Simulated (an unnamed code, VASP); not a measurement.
# CsSnBr3: VASP beside the unnamed code, part 2 of 2

Aim: how closely do two programs agree when they are given the same cell, functional and k mesh?

VASP 6.6.1 and the unnamed code.

So far: The starting structure; VASP: G0W0 gap, PBE.

### Step 3. The unnamed code: G0W0 gap, PBE

Level of this step: the unnamed code beside VASP: G0W0 on Kohn-Sham DFT, plane waves, PBE, G0W0 (unnamed code).

The unnamed code runs on its default PAW (the set named soft_2) files.

The same cell, functional and mesh now go to the unnamed code, which takes its cutoff from its data sets.

File input.yaml:

```yaml
crystal:
  lattice:
    - [5.83900561, 0.0, 0.0]
    - [0.0, 5.83900561, 0.0]
    - [0.0, 0.0, 5.83900561]
  atoms:
    - { symbol: Cs, position: [0.0, 0.0, 0.0] }
    - { symbol: Sn, position: [0.5, 0.5, 0.5] }
    - { symbol: Br, position: [0.5, 0.0, 0.5] }
    - { symbol: Br, position: [0.5, 0.5, 0.0] }
    - { symbol: Br, position: [0.0, 0.5, 0.5] }
hamiltonian:
  xc: pbe
  pseudopotentials: { kind: paw }
kpoints:
  mp_grid: { grid: [4, 4, 4] }
scf:
  occupations: { method: fixed }
gw:
  n_empty_bands: 986
  ecut_chi: 170.0
  qp_bands: [v2, c2]
  qp_kpoints: band_edges
  screening: { model: contour_deformation }
```

Run with:

```bash
> dft run input.yaml --threads 4 --pin off --max-ram 9216MiB --backend cpu --events-out ev --progress --plain --runs-dir out
```

Numbers of over 12 decimals in the logs are rounded to 6 here.

The log of the run:

```text
Engine: dft, aarch64-unknown-linux-gnu
Pseudopotentials: kind: paw
Pseudopotential: Cs, paw, valence charge 9, recommended cutoff 420 eV (normal), Cs.paw
Pseudopotential: Sn, paw, valence charge 14, recommended cutoff 420 eV (normal), Sn.paw
Pseudopotential: Br, paw, valence charge 7, recommended cutoff 420 eV (normal), Br.paw
Functional definition: PBE
  parameter kappa = 0.804
  parameter beta = 0.066725
  exchange = pbe_x(kappa = kappa, mu = beta*pi^2/3)
  correlation = pbe_c(beta = beta)
Crystal: 5 atoms, lattice volume = 199.075 Å³
Basis set: ecut = 420 eV, 3887 PW (Γ)
Bands: 27, of which v1, the nominal top of the filled ones, is band 22 counted from 1 (21 counted from 0)
Symmetry: 48 space group operations
Space group: Pm-3m (ITA 221), of the structure as read, at distance tolerance 5.8e-5 Å
k-points: 10 of 64
Non-local potential: Cs, projectors of the file, l = 0: 3, l = 1: 2, l = 2: 2, l = 3: 2
Non-local potential: Sn, projectors of the file, l = 0: 2, l = 1: 2, l = 2: 2, l = 3: 2
Non-local potential: Br, projectors of the file, l = 0: 2, l = 1: 2, l = 2: 2
PAW form: soft (Blöchl's): semilocal exchange-correlation on the pseudo side does not see the compensation charge
PAW one-centre angular grid: Cs, 194 points (default); XC on 64 Gauss nodes
PAW one-centre angular grid: Sn, 590 points (default); XC on 64 Gauss nodes
PAW one-centre angular grid: Br, 110 points (default); XC on 64 Gauss nodes
Initial density: superposition of atomic densities (neutral atoms: chi_scale 0, normalization atom), corrected by the library's trained network
Initial wavefunctions: pseudopotential atomic-orbital guess
Functional: x = pbe(κ = 0.804, μ = 0.219515), c = pbe(β = 0.066725)
SCF iter   1: F=—  HF=-20050.677242 eV  |F-HF|=—  |Δ(HF+E_count)|=         —  Δρ=1.32e-3  dr2=8.41e-3  ethr=1.77e-3  ⟨swp⟩=5.4  Hψ=1137  notcnv=0  defer=25
preconditioner: auto → Resta (q_TF=auto, 2.121 Å⁻¹)  ε∞=3.7  [insulator: Δε(μ)=0.518 eV  Ē_g=8.236 eV  n_scr=26 (ndim 8)  ℏωp=13.4 eV  f_vac=0.047  ε∞_Penn≈3.7]
SCF iter   2: F=—  HF=-20050.676446 eV  |F-HF|=—  |Δ(HF+E_count)|=   7.96e-4  Δρ=6.87e-4  dr2=2.38e-3  ethr=1.91e-5  ⟨swp⟩=2.8  Hψ=515  notcnv=0  defer=28
SCF iter   3: F=—  HF=-20050.675830 eV  |F-HF|=—  |Δ(HF+E_count)|=   6.15e-4  Δρ=1.57e-4  dr2=1.68e-4  ethr=5.41e-6  ⟨swp⟩=3.2  Hψ=433  notcnv=0  defer=28
SCF iter   4: F=—  HF=-20050.675790 eV  |F-HF|=—  |Δ(HF+E_count)|=   4.00e-5  Δρ=6.52e-5  dr2=2.46e-5  ethr=3.83e-7  ⟨swp⟩=2.5  Hψ=435  notcnv=0  defer=28
SCF iter   5: F=—  HF=-20050.675788 eV  |F-HF|=—  |Δ(HF+E_count)|=   2.23e-6  Δρ=2.08e-5  dr2=1.87e-6  ethr=5.59e-8  ⟨swp⟩=2.0  Hψ=385  notcnv=0  defer=20
SCF iter   6: F=-20050.675788 eV  HF=-20050.675788 eV  |F-HF|=5.23e-8  |Δ(HF+E_count)|=   2.66e-7  Δρ=5.63e-6  dr2=7.15e-8  ethr=2.27e-10  ⟨swp⟩=10.5  Hψ=1481  notcnv=0
SCF 1 converged in 6 iterations: F = -20050.675788 eV  dr2 = 7.15e-8
  greatest PAW one-centre occupation: 0.993 electrons in one spin orbital (limit 2), on the Sn atom at site 1 (counted from 0), in its partial waves of l = 2
NSCF: frozen V_eff on 10 k-points
G₀W₀ screening: q 1/10
G₀W₀ screening: q 2/10 (q-point 4)
G₀W₀ screening: q 3/10 (q-point 5)
G₀W₀ screening: q 4/10 (q-point 8)
G₀W₀ screening: q 5/10 (q-point 7)
G₀W₀ screening: q 6/10 (q-point 2)
G₀W₀ screening: q 7/10 (q-point 9)
G₀W₀ screening: q 8/10 (q-point 3)
G₀W₀ screening: q 9/10 (q-point 6)
G₀W₀ screening: q 10/10
G₀W₀ self-energy: k 1/3
G₀W₀ self-energy: k 2/3
G₀W₀ self-energy: k 3/3
SCF converged after 6 iterations
Free energy (F): -20050.675788 eV
Harris-Foulkes:  -20050.675788 eV  (|F-HF|=5.23e-8)
Internal energy: -20050.675788 eV  (E = F + TS)
E sigma→0 (E₀):  -20050.675788 eV
Fermi energy:    4.542388 eV
--- Per-component energies (eV) ---
  E_band       = -288.740303
  E_kinetic    = 726.631289
  E_local      = -2535.018051  (includes V_loc(G=0)·N_el)
  E_nonlocal   = 207.864140
  E_hartree    = 1124.242454
  E_xc         = -1351.479968
  E_vxc        = -533.913711  (∫ρ·V_xc dr)
  E_paw        = -15938.105875  (= ΣΔE_a)
  E_vpaw       = -402.792370  (= ΣTr[D̂ρ^β])
  E_aug_tail   = -0.000002  (compensation charges beyond the density's cutoff)
  E_ewald      = -2284.809775
  E_smearing   = -0.000000  (= −TS)
  E_closure    = -0.000000  (closes the sum)
  Σ components = -20050.675788   (vs F -20050.675788, Δ=0.00e0)
--- Band table (eV; the first three rows and the last of 10) ---
  k-point 0: bands = [... 18 lower, 1.5416, 1.6728, 1.6728, 1.6728, 6.7875, 7.8283, 7.8283, 8.4760, ... 1 higher]
  k-point 1: bands = [... 18 lower, 1.4730, 1.6066, 1.6066, 1.7785, 7.3586, 7.7612, 8.2160, 8.2813, ... 1 higher]
  k-point 2: bands = [... 18 lower, 1.4077, 1.5559, 1.5559, 2.5530, 6.0225, 8.2220, 8.8563, 8.8702, ... 1 higher]
  k-point 9: bands = [... 18 lower, 2.0391, 2.0391, 2.0391, 4.5424, 5.0391, 5.0391, 5.0391, 8.2729, ... 1 higher]
--- G₀W₀: contour deformation, 8 samples at zero and on the imaginary axis and 2 off it, 64 q-points, 986 empty bands' worth ---
  eigenvalues of the whole cell's RPA ε∞ on this k-mesh (on a slab, of 1 + 4πα/V) = 23.5896, 23.5896, 23.5896; static W/v taken at q = 0 is 0.042392
  bands read: the sum over 1008 bands ends inside a degenerate multiplet in 2 slots, whose members it reads at an even weight; the widest, k=9: bands 1008 to 1010 (counted from 1) at 1/3 each
  gw.qp_kpoints: band_edges: 3 of 10 stored k-points solved, in 1 pass; an edge of the gap read off the rows below is read off those points alone
    valence top: of the k-points left out ik 5 came nearest to being solved in a further pass, in band 22 (counted from 1, as in the quasiparticle table): it holds the edge there only if its correction is more favourable than any solved in that band by at least 0.971 eV; those differ by 0.567 eV
    conduction bottom: of the k-points left out ik 5 came nearest to being solved in a further pass, in band 24 (counted from 1, as in the quasiparticle table): it holds the edge there only if its correction is more favourable than any solved in that band by at least 0.527 eV; those differ by 0.116 eV
    ik  band        ε_KS         Σx   Σc(E_QP)       V_xc       Z   E_QP_lin       E_QP  E_QP is
     0    21      1.6728   -19.2704     2.6759   -15.4665  0.6848     0.5828     0.5448  root
     0    22      1.6728   -19.2704     2.6759   -15.4665  0.6848     0.5828     0.5448  root
     0    23      6.7875    -3.7507    -3.4592    -7.2727  0.7635     6.8506     6.8503  root
     0    24      7.8283    -3.4328    -3.4714    -7.0846  0.7622     8.0119     8.0086  root
     8    21      2.0329   -19.5747     2.6187   -15.7869  0.6896     0.9156     0.8639  root
     8    22      3.7503   -17.6078     0.5249   -16.4859  0.7137     3.1175     3.1533  root
     8    23      5.3093    -8.4236    -3.5568   -12.0493  0.7244     5.3785     5.3781  root
     8    24      5.3093    -8.4236    -3.5568   -12.0493  0.7244     5.3785     5.3781  root
     9    21      2.0391   -19.5939     2.6165   -15.8084  0.6897     0.9219     0.8700  root
     9    22      4.5424   -18.0605     0.1722   -17.3269  0.7189     3.9484     3.9810  root
     9    23      5.0391    -7.9728    -3.5139   -11.5508  0.7283     5.1035     5.1032  root
     9    24      5.0391    -7.9728    -3.5139   -11.5508  0.7283     5.1035     5.1032  root
```

Wall time 17 min (4 threads of Arm Neoverse V2, shared host); peak memory 5.8 GiB.

### Step 4. Side by side

Known differences besides the PAW data sets themselves: the two programs' PAW sets differ in cores and partial waves, which matters most in GW; the cutoff is 420 eV in the unnamed code and 300 eV in VASP; VASP leaves aspherical gradient terms in its spheres out (LASPH is not set), the unnamed code keeps them; the unnamed code integrates over frequency by contour deformation, VASP on a grid of NOMEGA points. Total energies have different zeros and are not compared.

Both answers:

```
                 quantity  unnamed  VASP  difference
G0W0 gap on the mesh (eV)    1.16  1.26       -0.10
    PBE gap under it (eV)    0.50  0.50        0.00
```

### Step 5. Summary of results

```json
{
 "difference in G0W0 gap on the mesh (G0W0 gap, PBE)": "-0.10 eV"
}
```

The difference in G0W0 gap on the mesh is -0.10 eV (G0W0 gap, PBE), within the 0.15 eV picked in this series as the mark of a large difference. Differences of this kind measure data sets and numerical settings, not the functional's error against experiment.

### A fault in the set-up: too few frequencies

The input and log of the run discussed here aren't shown above.

The log of VASP's G0W0 run flags a fault:

```text
 -----------------------------------------------------------------------------
|                                                                             |
|           W    W    AA    RRRRR   N    N  II  N    N   GGGG   !!!           |
|           W    W   A  A   R    R  NN   N  II  NN   N  G    G  !!!           |
|           W    W  A    A  R    R  N N  N  II  N N  N  G       !!!           |
|           W WW W  AAAAAA  RRRRR   N  N N  II  N  N N  G  GGG   !            |
|           WW  WW  A    A  R   R   N   NN  II  N   NN  G    G                |
|           W    W  A    A  R    R  N    N  II  N    N   GGGG   !!!           |
|                                                                             |
|     Automatic setting of frequency mesh for GW failed. Frequency mesh       |
|     properly not suitable for determining QP energies. Consider             |
|     increasing number of kpoints.                                           |
|                                                                             |
 -----------------------------------------------------------------------------
```

NOMEGA = 48 has to cover frequencies up to 201 eV, and near 10 eV its points are 0.54 eV apart. Its first step, 0.34 eV, is too large beside a starting gap of 0.50 eV. The warning suggests more k points, but the grid itself can be refined on the same mesh. A coarse grid also brings a wide broadening, because the default CSHIFT goes as OMEGAMAX/NOMEGA, and that shifts the quasiparticle levels.

The cure is more frequencies, with the end of the grid's dense part (OMEGAMAX) set by hand. CSHIFT is fixed as well, or the broadening would change with every grid. After a fresh ground state and empty bands, the GW step runs with these changes:

```diff
-NOMEGA = 48
+NOMEGA = 384
+MAXMEM = 1400
+OMEGAMAX = 30
+CSHIFT = 0.2
```

MAXMEM only caps each rank's memory. All runs of the test:

| run | NOMEGA | OMEGAMAX (eV) | CSHIFT (eV) | spacing near 10 eV (eV) | grid warning | gap (eV) |
| --- | --- | --- | --- | --- | --- | --- |
| first run | 48 | default | default | 0.54 | yes | 1.260 |
| the same again | 48 | default | default | 0.54 | yes | 1.260 |
| test | 192 | 30 | 0.4 | 0.18 | no | 1.231 |
| test | 192 | 30 | 0.2 | 0.18 | no | 1.169 |
| rerun | 384 | 30 | 0.2 | 0.15 | no | 1.163 |
| test | 384 | 30 | 0.1 | 0.15 | no | 1.134 |

Doubling the grid from 192 to 384 points moves the gap by 5 meV, and the warning is gone. By the logs the larger grid is hardly any finer near 10 eV, so it doesn't test the spacing there. Halving the broadening from 0.4 to 0.2 eV moves it by 62 meV, and halving it again by 29 meV. So the frequency integration is still uncertain by about 0.07 eV. Differences are taken before rounding. The first run was on 8 MPI ranks of AMD EPYC 9R45 (Zen 5), shared host. The new runs used another build of VASP 6.6.1, on 28 MPI ranks of AMD EPYC (Zen 4) in a virtual machine, shared host.

The quasiparticle gap on this mesh is 1.16 eV, not 1.26 eV: the first grid put it 0.10 eV (8 %) too high. The GW correction to the starting gap is +0.67 eV in place of +0.76 eV. Any other number that rests on VASP's first quasiparticle levels is still that of the coarse grid. Convergence in the bands, the response cutoff and the k mesh is a separate matter, which this test doesn't settle.

Beside the unnamed code, whose run is unchanged:

| quantity (eV) | unnamed code | VASP, first | VASP, rerun | difference, first | difference, rerun |
| --- | --- | --- | --- | --- | --- |
| G0W0 gap | 1.16 | 1.26 | 1.16 | -0.10 | -0.01 |

The two programs' G0W0 gaps were 0.10 eV apart, and now are 0.01 eV apart. Part of the first difference came from VASP's frequency grid.

[Lines on the potential files, build, host, timing and source positions are cut from VASP's logs without a mark.]

[Logs are printed without paths, hosts, clocks, repeated set-up lines and the standing remarks that a program may print on its own settings, such as how far it seeks lower states.]

[Hosts, paths, dates, database ids (printed as entryN), source tags and the programs' standing remarks are cut or masked in the printed files.]
